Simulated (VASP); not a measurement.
MgO:

```
Mg O
1.0
    -0.10676    2.13515    2.13515
     2.13515   -0.10676    2.13515
     2.02839    2.02839    0.00000
Mg O
1 1
Direct
  0.00000 0.00000 0.00000
  0.50000 0.50000 0.50000
```

This cell differs from its parent crystal: strain -0.1000 x Voigt [0, 0, 0, 0, 0, 1].

Base run:

- Program: VASP 6.6.1
- Functional: LDA
- Potentials or basis: VASP PAW LDA potentials, release 64 (Mg, O)
- Cutoff: 520 eV
- k mesh: 10 × 10 × 10
- Occupations: gaussian, width 0.05 eV
- Spin: no spin polarisation

Its results: band gap on the k mesh 3.77 eV, direct; pressure -12.8 GPa.

The run is repeated on the same cell with these changes: potentials or basis from VASP PAW LDA potentials, release 64 (Mg, O) to VASP PAW LDA potentials, release 64 (Mg_sv, O); cutoff from 520 eV to 600 eV; further incar settings from ALGO = Normal; EDIFF = 1e-06; NBANDS = 11 to ALGO = Normal; EDIFF = 1e-06; NBANDS = 15; valence electrons from 8 to 16. What comes out?

Band gap on the k mesh 3.80 eV, direct; pressure -11.0 GPa.

Caveats: the cutoff is under 1.25 times the usual one of these potentials, so pressure, stress and relaxed cells hold a basis-set (Pulay) error (some runs).


Follow-up:

A setting needs another look in one of the VASP runs behind these results (MgO, LDA, 10×10×10 mesh, Mg_sv). ENCUT = 600 eV leaves little margin over the default cutoff (ENMAX) of the Mg_sv potential. An incomplete basis shows most in the stress, where it acts as a false pressure (Pulay stress), and so also in a relaxed cell. The usual choice for stresses is about 1.3 times the largest ENMAX.

So the calculation was run again with this line in the INCAR, and nothing else changed:

```
ENCUT = 650
```

|  | first run | second run |
| --- | --- | --- |
| pressure (GPa) | -11.02 | -11.37 |
| gap on the k mesh (eV) | 3.80 | 3.79 |

With the change the pressure falls by 0.35 GPa. As far as this setting goes, the second run's values are the better ones. The other settings and the input cell are as before, and weren't tested.

Both runs used VASP 6.6.1, the later one in a build with local bug fixes that don't change this comparison. The second took 30 s on one core of an Intel Xeon 6975P-C, on a shared host.

The runs were launched with:

```sh
mpirun -np 1 vasp_std > vasp.out
```
